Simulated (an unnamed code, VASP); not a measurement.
# CdF2: VASP beside the unnamed code

Aim: how closely do two programs agree when they are given the same cell, functional and k mesh? The cell is taken from a series of runs on this material, whose earlier steps may have relaxed, scaled, displaced or heated it; both programs get it as it stands.

Calculated with the unnamed code; plane waves, with VASP 6.6.1 beside it; PBE.

**1. The structure**

The cell holds 3 atoms: 1 Cd and 2 F. Its edges and angles: a = 3.554 Å, b = 3.634 Å, c = 27.600 Å, α = 90.0°, β = 90.0°, γ = 119.3°. Vacuum lies along c.

**2. The unnamed code: zone-centre phonons, PBE, pair 1**

The unnamed code runs on its PAW soft_1 files.

Second derivatives magnify differences that forces hide, and they need a tight electronic threshold.

input.yaml reads:

```yaml
crystal:
  lattice:
    - [3.5537328323, 0.0, 0.0]
    - [-1.7768664162, 3.1699515984, 0.0]
    - [0.0, 0.0, 27.6]
  atoms:
    - { symbol: Cd, position: [0.0, 0.0, 0.3623188406] }
    - { symbol: F, position: [0.33312066, 0.6662413201, 0.3971445855] }
    - { symbol: F, position: [0.66687934, 0.3337586799, 0.3274930957] }
  periodic: [true, true, false]
kpoints:
  mp_grid: { grid: [9, 9, 1] }
hamiltonian:
  xc: pbe
  pseudopotentials: { kind: paw, paw: { folder: soft_1 } }
scf:
  occupations: { method: fixed }
output:
  eigenvalues: true
phonons:
  method: dfpt
```

Launch:

```bash
> dft run input.yaml --threads 4 --pin off --max-ram 16384MiB --backend cpu --events-out ev --progress --plain --runs-dir out
```

Numbers of over 12 decimals in the logs are rounded to 6 here.

What it wrote:

```text
Warning: crystal.symmetry: narrowed to the stabiliser of the run's FFT grids — unitary ops 4 → 2. A phonons.method: dfpt run fills in the rows of the dynamical matrix that it does not solve by its symmetry operations, which is exact only for operations that map its FFT grids onto themselves: filled in by any other, the frequencies could depend on the order in which like atoms are typed, or, by more than the grids' own error, on where the crystal sits among the grids' points. Excluded: 2 operations. The run can therefore solve more perturbations, solve them on more k-points, or both, and cost more. [rest of the remark cut]
Engine: dft, aarch64-unknown-linux-gnu
Pseudopotentials: kind: paw
Pseudopotential: Cd, paw, valence charge 20, recommended cutoff 420 eV (normal), soft_1/Cd.paw
Pseudopotential: F, paw, valence charge 7, recommended cutoff 420 eV (normal), soft_1/F.paw
Functional definition: PBE
  parameter kappa = 0.804
  parameter beta = 0.066725
  exchange = pbe_x(kappa = kappa, mu = beta*pi^2/3)
  correlation = pbe_c(beta = beta)
Crystal: 3 atoms, lattice volume = 310.918 Å³
Basis set: ecut = 420 eV, 5999 PW (Γ), exchange–correlation on 60×60×384 points (8 copies of the dense FFT grid, shifted against one another)
Bands: 21, of which v1, the nominal top of the filled ones, is band 17 counted from 1 (16 counted from 0)
Symmetry: 4 space group operations
k-points: 25 of 81 (irreducible under 2 space group operations, time reversal used)
Non-local potential: Cd, projectors of the file, l = 0: 3, l = 1: 2, l = 2: 2, l = 3: 1
Non-local potential: F, projectors of the file, l = 0: 2, l = 1: 2, l = 2: 1
PAW form: soft (Blöchl's): semilocal exchange-correlation on the pseudo side does not see the compensation charge
PAW one-centre angular grid: Cd, 590 points (default); XC on 64 Gauss nodes
PAW one-centre angular grid: F, 110 points (default); XC on 64 Gauss nodes
Initial density: superposition of atomic densities (neutral atoms: chi_scale 0, normalization atom)
Initial wavefunctions: pseudopotential atomic-orbital guess
Functional: x = pbe(κ = 0.804, μ = 0.219515), c = pbe(β = 0.066725)
SCF iter   1: F=—  HF=-9873.938978 eV  |F-HF|=—  |Δ(HF+E_count)|=         —  Δρ=4.49e-2  dr2=6.29e0  ethr=3.10e-3  ⟨swp⟩=6.3  Hψ=2412  notcnv=0  defer=35
preconditioner: auto → none  [insulator: Δε(μ)=4.747 eV  Ē_g=15.035 eV  n_scr=16 (ndim 8)  ℏωp=10.7 eV  f_vac=0.827  ε∞_Penn≈1.5]
SCF iter   2: F=—  HF=-9872.593975 eV  |F-HF|=—  |Δ(HF+E_count)|=    1.35e0  Δρ=3.71e-2  dr2=2.08e0  ethr=3.10e-3  ⟨swp⟩=4.1  Hψ=1403  notcnv=0  defer=50
SCF iter   3: F=—  HF=-9872.043386 eV  |F-HF|=—  |Δ(HF+E_count)|=   5.51e-1  Δρ=6.73e-3  dr2=1.04e-1  ethr=3.10e-3  ⟨swp⟩=3.0  Hψ=1264  notcnv=0  defer=48
SCF iter   4: F=—  HF=-9872.023617 eV  |F-HF|=—  |Δ(HF+E_count)|=   1.98e-2  Δρ=1.65e-3  dr2=6.27e-3  ethr=3.06e-4  ⟨swp⟩=4.0  Hψ=1333  notcnv=0  defer=49
SCF iter   5: F=—  HF=-9872.022021 eV  |F-HF|=—  |Δ(HF+E_count)|=   1.60e-3  Δρ=2.42e-4  dr2=9.58e-5  ethr=1.84e-5  ⟨swp⟩=3.2  Hψ=1083  notcnv=0  defer=50
SCF iter   6: F=—  HF=-9872.022034 eV  |F-HF|=—  |Δ(HF+E_count)|=   1.30e-5  Δρ=1.12e-4  dr2=2.97e-5  ethr=2.82e-7  ⟨swp⟩=3.1  Hψ=1181  notcnv=0  defer=50
SCF iter   7: F=—  HF=-9872.022027 eV  |F-HF|=—  |Δ(HF+E_count)|=   7.48e-6  Δρ=3.44e-5  dr2=3.00e-6  ethr=8.75e-8  ⟨swp⟩=3.0  Hψ=1008  notcnv=0  defer=50
SCF iter   8: F=—  HF=-9872.022020 eV  |F-HF|=—  |Δ(HF+E_count)|=   6.89e-6  Δρ=4.20e-6  dr2=3.21e-8  ethr=8.83e-9  ⟨swp⟩=2.8  Hψ=979  notcnv=0  defer=46
SCF iter   9: F=—  HF=-9872.022020 eV  |F-HF|=—  |Δ(HF+E_count)|=   2.06e-9  Δρ=4.78e-7  dr2=4.86e-10  ethr=9.45e-11  ⟨swp⟩=3.2  Hψ=1125  notcnv=0  defer=46
SCF iter  10: F=-9872.022020 eV  HF=-9872.022020 eV  |F-HF|=9.09e-11  |Δ(HF+E_count)|=  1.13e-10  Δρ=1.14e-7  dr2=2.19e-11  ethr=1.00e-12  ⟨swp⟩=19.6  Hψ=4830  notcnv=0
SCF 1 converged in 10 iterations: F = -9872.022020 eV  dr2 = 2.19e-11
  greatest PAW one-centre occupation: 1.000 electrons in one spin orbital (limit 2), on the Cd atom at site 0 (counted from 0), in its partial waves of l = 1
DFPT response loops at Γ: preconditioner auto → none (the input reference at scf.mixing.eps_inf says where Resta's filter doesn't serve); β = 0.50; Broyden in place of MSR1
SCF converged after 10 iterations
Free energy (F): -9872.022020 eV
Harris-Foulkes:  -9872.022020 eV  (|F-HF|=9.09e-11)
Internal energy: -9872.022020 eV  (E = F + TS)
E sigma→0 (E₀):  -9872.022020 eV
Fermi energy:    -8.664200 eV
--- Per-component energies (eV) ---
  E_band       = -991.105533
  E_kinetic    = 833.352800
  E_local      = -60382.449412  (includes V_loc(G=0)·N_el)
  E_nonlocal   = 297.794782
  E_hartree    = 29679.210102
  E_xc         = -308.780946
  E_vxc        = -391.106770  (∫ρ·V_xc dr)
  E_paw        = -4511.724548  (= ΣΔE_a)
  E_vpaw       = -707.118381  (= ΣTr[D̂ρ^β])
  E_aug_tail   = 0.001784  (compensation charges beyond the density's cutoff)
  E_ewald      = 24520.573420
  E_smearing   = -0.000000  (= −TS)
  E_closure    = 0.000000  (closes the sum)
  Σ components = -9872.022020   (vs F -9872.022020, Δ=0.00e0)
--- Band table (eV; the first three rows and the last of 25) ---
  k-point 0: bands = [... 13 lower, -9.7857, -9.4351, -8.7563, -8.6929, -4.8858, -1.5088 (-1.5088°), -0.0829, 0.2171]
  k-point 1: bands = [... 13 lower, -9.7817, -9.3860, -8.8986, -8.7062, -4.5626, -1.2949 (-1.2949°), 0.0894, 0.4074]
  k-point 2: bands = [... 13 lower, -9.9454, -9.3090, -9.1620, -8.7144, -3.7299, -0.7120 (-0.7120°), 0.5955, 0.9705]
  k-point 24: bands = [... 13 lower, -10.2629, -9.5551, -9.0056, -8.9158, -2.0371, 0.7155 (0.7155°), 1.6176, 2.4475]
  ° read free of the cell's end (the report's vacuum.weakly_bound_levels)
--- Phonons (Γ-DFPT): 9 representative perturbations + reference, on 25 of 81 k-points (Σ response iterations 36) ---
  ASR residual: 1.063e-4 → 0.000e0 eV/Å²; symmetrization residual: 6.665e-6 eV/Å²
  The last average, over the group as it would stand without the narrowing to the FFT grids, took up to 1.476e-6 eV/Å² of the zone centre's force constants
  ASR residual per site (eV/Å²): 1.92e-5 1.06e-4 1.06e-4
  Γ frequencies (cm⁻¹): 0.00 0.00 0.00 221.02 228.69 230.59 251.45 278.93 295.09
  non-analytic LO–TO correction: not included (Born effective charges unavailable; polar crystals: no LO–TO splitting at Γ)
```

Elapsed: 34 s, on 4 threads of Arm Neoverse V2, shared host; peak memory 1 GiB.

**3. VASP: zone-centre phonons, PBE, pair 1**

The same cell, functional and mesh now go to VASP, with its own data sets.

Lines of VASP's logs that name or quote its potential files are left out.

INCAR reads:

```
SYSTEM = CdF2
PREC = Accurate
ENCUT = 600
EDIFF = 1E-08
NELM = 120
ISMEAR = 0
SIGMA = 0.01
LREAL = .FALSE.
ALGO = Normal
GGA = PE
NBANDS = 19
LORBIT = 11
LWAVE = .FALSE.
LCHARG = .FALSE.
ISIF = 2
LDIPOL = .TRUE.
IDIPOL = 3
DIPOL = 0.5 0.5 0.362
LVHAR = .TRUE.
IBRION = 8
LASPH = .TRUE.
GGA_COMPAT = .FALSE.
EFERMI = MIDGAP
NELMDL = -8
KPAR = 2
```

POSCAR reads:

```
CdF2
1.0
    3.5537328323      0.0000000000      0.0000000000
   -1.7768664162      3.1699515984      0.0000000000
    0.0000000000      0.0000000000     27.6000000000
Cd F
1 2
Direct
    0.0000000000      0.0000000000      0.3623188406
    0.3331206600      0.6662413201      0.3971445855
    0.6668793400      0.3337586799      0.3274930957
```

KPOINTS reads:

```
Automatic mesh
0
Gamma
9 9 1
0 0 0
```

The projector-augmented-wave data sets are Cd and F (PBE family, release 64).

Launch:

```bash
> mpirun -np 2 vasp_std
```

What it wrote:

```text
[banner, memory and clock lines left out]
running    2 mpi-ranks, on    1 nodes
 distrk:  each k-point on    1 cores,    2 groups
 distr:  one band on    1 cores,    1 groups

 POSCAR found type information on POSCAR CdF
 POSCAR found :  2 types and       3 ions
 LDA part: xc-table for (Slater+PW92), standard interpolation
 POSCAR, INCAR and KPOINTS ok, starting setup
 FFT: planning ... GRIDC
 FFT: planning ... GRID_SOFT
 FFT: planning ... GRID
 WAVECAR not read
 entering main loop
       N       E                     dE             d eps       ncg     rms          rms(c)
DAV:   1     0.264974216901E+03    0.26497E+03   -0.10324E+04   974   0.111E+03
DAV:   2     0.222954073886E+02   -0.24268E+03   -0.23344E+03  1367   0.266E+02
DAV:   3    -0.120759262111E+02   -0.34371E+02   -0.34299E+02  1066   0.117E+02
DAV:   4    -0.126265543458E+02   -0.55063E+00   -0.55029E+00  1136   0.174E+01
DAV:   5    -0.126303523133E+02   -0.37980E-02   -0.37978E-02  1095   0.132E+00
DAV:   6    -0.126303989571E+02   -0.46644E-04   -0.46644E-04  1148   0.147E-01
DAV:   7    -0.126303997168E+02   -0.75967E-06   -0.75952E-06  1115   0.153E-02
DAV:   8    -0.126303997321E+02   -0.15350E-07   -0.15462E-07  1184   0.205E-03    0.101E+01
DAV:   9    -0.106780334469E+02    0.19524E+01   -0.76245E+00  1359   0.438E+01    0.723E+00
DAV:  10    -0.107084019439E+02   -0.30368E-01   -0.90831E-01  1001   0.908E+00    0.462E+00
DAV:  11    -0.106881029745E+02    0.20299E-01   -0.29435E-01  1136   0.456E+00    0.109E+00
DAV:  12    -0.106703534451E+02    0.17750E-01   -0.80413E-02  1056   0.278E+00    0.163E-01
DAV:  13    -0.106712164942E+02   -0.86305E-03   -0.57066E-03  1031   0.844E-01    0.170E-01
DAV:  14    -0.106713911393E+02   -0.17465E-03   -0.50935E-04  1138   0.232E-01    0.676E-02
[...]
DAV:  23    -0.106718286508E+02   -0.37309E-06   -0.46112E-08   928   0.922E-04    0.163E-04
DAV:  24    -0.106718288851E+02   -0.23429E-06   -0.11835E-08   931   0.736E-04    0.219E-04
DAV:  25    -0.106718292036E+02   -0.31845E-06   -0.88660E-09   850   0.631E-04    0.711E-05
DAV:  26    -0.106718292703E+02   -0.66749E-07   -0.46855E-10   930   0.193E-04    0.805E-05
DAV:  27    -0.106718293403E+02   -0.69956E-07   -0.58866E-10   873   0.233E-04    0.159E-05
DAV:  28    -0.106718293542E+02   -0.13970E-07    0.11309E-10   959   0.593E-05    0.110E-05
DAV:  29    -0.106718293691E+02   -0.14854E-07    0.11251E-10   813   0.424E-05    0.332E-06
DAV:  30    -0.106718293720E+02   -0.28872E-08    0.15614E-10   921   0.158E-05
   1 F= -.10671829E+02 E0= -.10671829E+02  d E =0.000000E+00
 Linear response reoptimize wavefunctions to high precision
DAV:   1    -0.106718293723E+02   -0.33970E-09    0.14923E-10   806   0.122E-05
DAV:   2    -0.106718293723E+02    0.12733E-10    0.15835E-10   938   0.246E-06
 Linear response DOF=           6
 Linear response progress:
  Degree of freedom:   1/  6
       N       E                     dE             d eps       ncg     rms          rms(c)
RMM:   1    -0.435707075645E+00   -0.43571E+00   -0.23233E-01  1690   0.318E+00
RMM:   2    -0.433137333989E+00    0.25697E-02   -0.74083E-03  1507   0.544E-01    0.136E-01
RMM:   3    -0.432228733860E+00    0.90860E-03   -0.37190E-04  1476   0.119E-01    0.666E-02
RMM:   4    -0.431536066191E+00    0.69267E-03   -0.13256E-04  1590   0.780E-02    0.176E-02
RMM:   5    -0.431336217131E+00    0.19985E-03   -0.76481E-06  1626   0.223E-02    0.487E-03
RMM:   6    -0.431338668290E+00   -0.24512E-05   -0.68043E-07  1669   0.563E-03    0.808E-04
RMM:   7    -0.431339646918E+00   -0.97863E-06   -0.37760E-08  1703   0.137E-03    0.280E-04
RMM:   8    -0.431338365731E+00    0.12812E-05   -0.26270E-09  1730   0.318E-04    0.486E-05
RMM:   9    -0.431337617276E+00    0.74845E-06   -0.53501E-10  1634   0.142E-04    0.140E-05
RMM:  10    -0.431337654225E+00   -0.36949E-07   -0.46357E-12  1693   0.318E-05    0.416E-06
RMM:  11    -0.431337658499E+00   -0.42737E-08    0.33578E-11  1702   0.178E-05    0.113E-06
 first order change of Fermi-energy  -0.96252E-04
 force on displaced ion       1 direction 1 :  -7.372   0.000   0.000
 Linear response progress:
  Degree of freedom:   2/  6
       N       E                     dE             d eps       ncg     rms          rms(c)
RMM:   1    -0.436170755523E+00   -0.43617E+00   -0.23397E-01  1708   0.318E+00
RMM:   2    -0.433718629453E+00    0.24521E-02   -0.70559E-03  1507   0.534E-01    0.134E-01
RMM:   3    -0.432794954348E+00    0.92368E-03   -0.35721E-04  1508   0.117E-01    0.656E-02
RMM:   4    -0.432080649878E+00    0.71430E-03   -0.12764E-04  1631   0.773E-02    0.175E-02
RMM:   5    -0.431873431067E+00    0.20722E-03   -0.76735E-06  1658   0.224E-02    0.485E-03
RMM:   6    -0.431875874651E+00   -0.24436E-05   -0.69994E-07  1708   0.576E-03    0.835E-04
RMM:   7    -0.431877211998E+00   -0.13373E-05   -0.39429E-08  1689   0.139E-03    0.320E-04
RMM:   8    -0.431876047748E+00    0.11642E-05   -0.27010E-09  1746   0.331E-04    0.689E-05
RMM:   9    -0.431875177444E+00    0.87030E-06   -0.54095E-10  1731   0.130E-04    0.226E-05
RMM:  10    -0.431875136728E+00    0.40716E-07   -0.10097E-10  1774   0.574E-05    0.940E-06
RMM:  11    -0.431875202762E+00   -0.66033E-07   -0.32797E-10  1794   0.688E-05    0.113E-05
RMM:  12    -0.431875201838E+00    0.92410E-09   -0.24950E-10  1791   0.268E-05    0.324E-06
[...]
RMM:  12    -0.447501002740E+00    0.16868E-05   -0.29278E-07  1843   0.187E-03    0.302E-04
RMM:  13    -0.447491490016E+00    0.95127E-05   -0.20131E-07  1863   0.126E-03    0.117E-04
RMM:  14    -0.447489241805E+00    0.22482E-05   -0.11493E-07  1823   0.396E-04    0.644E-05
RMM:  15    -0.447484891368E+00    0.43504E-05   -0.19042E-08  1846   0.405E-04    0.221E-05
RMM:  16    -0.447484128706E+00    0.76266E-06   -0.57571E-08  1838   0.171E-04    0.945E-06
RMM:  17    -0.447483610886E+00    0.51782E-06   -0.42954E-08  1833   0.120E-04    0.651E-06
RMM:  18    -0.447483558768E+00    0.52118E-07   -0.35265E-08  1814   0.529E-05    0.179E-06
RMM:  19    -0.447483574327E+00   -0.15559E-07   -0.10634E-08  1729   0.237E-05    0.130E-06
RMM:  20    -0.447483595564E+00   -0.21238E-07   -0.49315E-09  1725   0.237E-05    0.922E-07
RMM:  21    -0.447483610048E+00   -0.14483E-07   -0.91771E-09  1623   0.146E-05    0.626E-07
RMM:  22    -0.447483665772E+00   -0.55724E-07   -0.55369E-10  1634   0.169E-05    0.261E-07
RMM:  23    -0.447483678478E+00   -0.12706E-07   -0.15653E-08  1504   0.140E-05    0.198E-07
RMM:  24    -0.447483688038E+00   -0.95599E-08    0.14224E-09  1604   0.142E-05    0.433E-08
 first order change of Fermi-energy   0.11674E+00
 force on displaced ion       1 direction 3 :  -0.000   0.606  -2.078
 Linear response progress:
  Degree of freedom:   4/  6
       N       E                     dE             d eps       ncg     rms          rms(c)
RMM:   1    -0.529956638813E+00   -0.52996E+00    0.71162E-01  3217   0.474E+00
RMM:   2    -0.527962549044E+00    0.19941E-02   -0.76669E-03  2412   0.666E-01    0.146E-01
RMM:   3    -0.529113550009E+00   -0.11510E-02   -0.41304E-04  2190   0.142E-01    0.836E-02
RMM:   4    -0.530521256289E+00   -0.14077E-02   -0.20823E-04  2380   0.984E-02    0.118E-02
RMM:   5    -0.530511836751E+00    0.94195E-05   -0.99073E-06  2624   0.167E-02    0.430E-03
RMM:   6    -0.530456057050E+00    0.55780E-04   -0.68734E-07  2578   0.591E-03    0.688E-04
RMM:   7    -0.530468909655E+00   -0.12853E-04   -0.59371E-08  2744   0.148E-03    0.362E-04
RMM:   8    -0.530471631447E+00   -0.27218E-05   -0.15056E-08  2715   0.735E-04    0.529E-05
RMM:   9    -0.530471545365E+00    0.86082E-07   -0.57754E-09  2837   0.912E-05    0.242E-05
RMM:  10    -0.530471607281E+00   -0.61916E-07   -0.93410E-09  2770   0.566E-05    0.255E-06
RMM:  11    -0.530471590537E+00    0.16744E-07   -0.33126E-09  2791   0.246E-05    0.158E-06
RMM:  12    -0.530471595742E+00   -0.52045E-08   -0.10217E-09  2623   0.227E-05    0.371E-07
 first order change of Fermi-energy   0.27306E-03
 force on displaced ion       2 direction 1 :  -3.860  -0.011  -0.003
 Linear response progress:
  Degree of freedom:   5/  6
       N       E                     dE             d eps       ncg     rms          rms(c)
RMM:   1    -0.531086531635E+00   -0.53109E+00    0.70421E-01  1970   0.474E+00
RMM:   2    -0.528528810543E+00    0.25577E-02   -0.77214E-03  1474   0.674E-01    0.141E-01
RMM:   3    -0.529671258587E+00   -0.11424E-02   -0.41174E-04  1339   0.142E-01    0.810E-02
RMM:   4    -0.531073056703E+00   -0.14018E-02   -0.21180E-04  1461   0.991E-02    0.119E-02
RMM:   5    -0.531066211566E+00    0.68451E-05   -0.97950E-06  1643   0.170E-02    0.444E-03
RMM:   6    -0.531011206125E+00    0.55005E-04   -0.72485E-07  1614   0.600E-03    0.715E-04
RMM:   7    -0.531019256075E+00   -0.80500E-05   -0.40530E-08  1716   0.134E-03    0.360E-04
RMM:   8    -0.531022496381E+00   -0.32403E-05   -0.35404E-09  1607   0.638E-04    0.917E-05
RMM:   9    -0.531022820443E+00   -0.32406E-06   -0.54062E-11  1717   0.216E-04    0.303E-05
RMM:  10    -0.531022980165E+00   -0.15972E-06    0.46185E-10  1777   0.523E-05    0.119E-05
RMM:  11    -0.531022940185E+00    0.39979E-07    0.63900E-10  1772   0.433E-05    0.464E-06
RMM:  12    -0.531022940601E+00   -0.41591E-09    0.82138E-10  1791   0.275E-05    0.425E-06
 first order change of Fermi-energy   0.42271E+00
 force on displaced ion       2 direction 2 :   0.000  -3.411   0.288
 Linear response progress:
  Degree of freedom:   6/  6
       N       E                     dE             d eps       ncg     rms          rms(c)
RMM:   1    -0.569120929944E+00   -0.56912E+00    0.49488E-01  2071   0.464E+00
RMM:   2    -0.549650414657E+00    0.19471E-01   -0.10167E-02  1715   0.737E-01    0.172E-01
RMM:   3    -0.550343036388E+00   -0.69262E-03   -0.11333E-03  1652   0.194E-01    0.901E-02
[... 3 lines left out ...]
RMM:   7    -0.551286436916E+00   -0.23770E-05   -0.46571E-07  1725   0.479E-03    0.168E-03
RMM:   8    -0.551277744770E+00    0.86921E-05   -0.47245E-07  1787   0.343E-03    0.910E-04
RMM:   9    -0.551297287334E+00   -0.19543E-04   -0.18092E-06  1820   0.508E-03    0.613E-04
RMM:  10    -0.551296913388E+00    0.37395E-06   -0.34768E-08  1814   0.148E-03    0.290E-04
RMM:  11    -0.551295737004E+00    0.11764E-05   -0.29203E-07  1867   0.163E-03    0.147E-04
RMM:  12    -0.551293705854E+00    0.20312E-05   -0.11865E-08  1842   0.527E-04    0.122E-04
RMM:  13    -0.551290249824E+00    0.34560E-05   -0.76646E-08  1872   0.601E-04    0.464E-05
RMM:  14    -0.551288833948E+00    0.14159E-05   -0.10364E-07  1850   0.174E-04    0.305E-05
RMM:  15    -0.551287074676E+00    0.17593E-05   -0.33872E-07  1872   0.243E-04    0.153E-05
RMM:  16    -0.551286599200E+00    0.47548E-06   -0.42327E-07  1846   0.101E-04    0.911E-06
RMM:  17    -0.551286070782E+00    0.52842E-06   -0.10165E-07  1870   0.122E-04    0.496E-06
RMM:  18    -0.551286058703E+00    0.12079E-07   -0.19887E-07  1857   0.604E-05    0.341E-06
RMM:  19    -0.551286095743E+00   -0.37039E-07   -0.60044E-08  1823   0.470E-05    0.138E-06
RMM:  20    -0.551286167048E+00   -0.71305E-07   -0.75148E-08  1703   0.309E-05    0.968E-07
RMM:  21    -0.551286193150E+00   -0.26102E-07   -0.45551E-08  1669   0.223E-05    0.522E-07
RMM:  22    -0.551286223200E+00   -0.30050E-07   -0.27320E-08  1686   0.217E-05    0.299E-07
RMM:  23    -0.551286236552E+00   -0.13352E-07   -0.12484E-08  1683   0.207E-05    0.213E-07
RMM:  24    -0.551286240241E+00   -0.36889E-08   -0.39366E-10  1577   0.203E-05    0.108E-07
 first order change of Fermi-energy  -0.19855E+01
 force on displaced ion       2 direction 3 :  -0.000   0.324  -7.085
 Linear response finished
```

**Going back: the dipole correction in a response run**

The input of VASP's phonon run in step 3 combines linear response (IBRION = 8) with the dipole correction (LDIPOL). VASP doesn't warn of that, but in this version the combination can spoil the modes that move atoms along the normal. The modes show it: a free slab can be moved in any direction at no cost, so three of them must be zero, yet only two lie within 10 cm⁻¹ of zero.

The rerun leaves the dipole correction out. Changes to INCAR:

```diff
-LDIPOL = .TRUE.
-IDIPOL = 3
-DIPOL = 0.5 0.5 0.362
-LVHAR = .TRUE.
-KPAR = 2
+KPAR = 8
```

KPAR shares the k points among the ranks. Before and after:

| run | LDIPOL |
| --- | --- |
| first run | on |
| rerun | off |
| finite displacements | on |

The modes in cm⁻¹, with imaginary ones negative and each column sorted, so that a row need not be the same vibration throughout:

| no. | first run | rerun | finite displacements | unnamed code, unchanged |
| --- | --- | --- | --- | --- |
| 1 | -86.2 | -0.4 | -0.3 | 0.0 |
| 2 | -0.4 | -0.2 | -0.2 | 0.0 |
| 3 | -0.1 | -0.1 | -0.1 | 0.0 |
| 4 | 229.4 | 229.3 | 229.4 | 221.0 |
| 5 | 240.6 | 240.6 | 240.8 | 228.7 |
| 6 | 243.5 | 240.9 | 241.3 | 230.6 |
| 7 | 265.4 | 265.4 | 265.5 | 251.4 |
| 8 | 280.5 | 279.7 | 280.1 | 278.9 |
| 9 | 371.0 | 293.3 | 298.5 | 295.1 |

Finite displacements (IBRION = 6) are an independent check, and do work with the dipole correction. Row by row, the rerun and that check differ by at most 5.2 cm⁻¹. The first run was on 2 MPI ranks of Intel Xeon Platinum 8259CL at 2.50GHz (Skylake/Cascade Lake), shared host. The new runs used another build of VASP 6.6.1, on 8 MPI ranks of AMD EPYC (Zen 3) in a virtual machine, shared host.

Row by row, the first run and the rerun differ most at no. 1 (-86.2 against -0.4 cm⁻¹) and no. 9 (371.0 against 293.3 cm⁻¹). Row by row, the rerun and the unnamed code differ most at no. 5 (240.6 against 228.7 cm⁻¹), no. 6 (240.9 against 230.6 cm⁻¹) and no. 7 (265.4 against 251.4 cm⁻¹). The new values replace the first ones. The other numbers above are still those of the first settings.

(Part 1 of 2 ends here.)

[Lines on the potential files, build, host, timing and source positions are cut from VASP's logs without a mark.]

[Logs are printed without paths, hosts, clocks, repeated set-up lines and the standing remarks that a program may print on its own settings, such as how far it seeks lower states.]

[Hosts, paths, dates, database ids (printed as entryN), source tags and the programs' standing remarks are cut or masked in the printed files.]

[VASP runs that did not converge can be left out without a line of their own.]
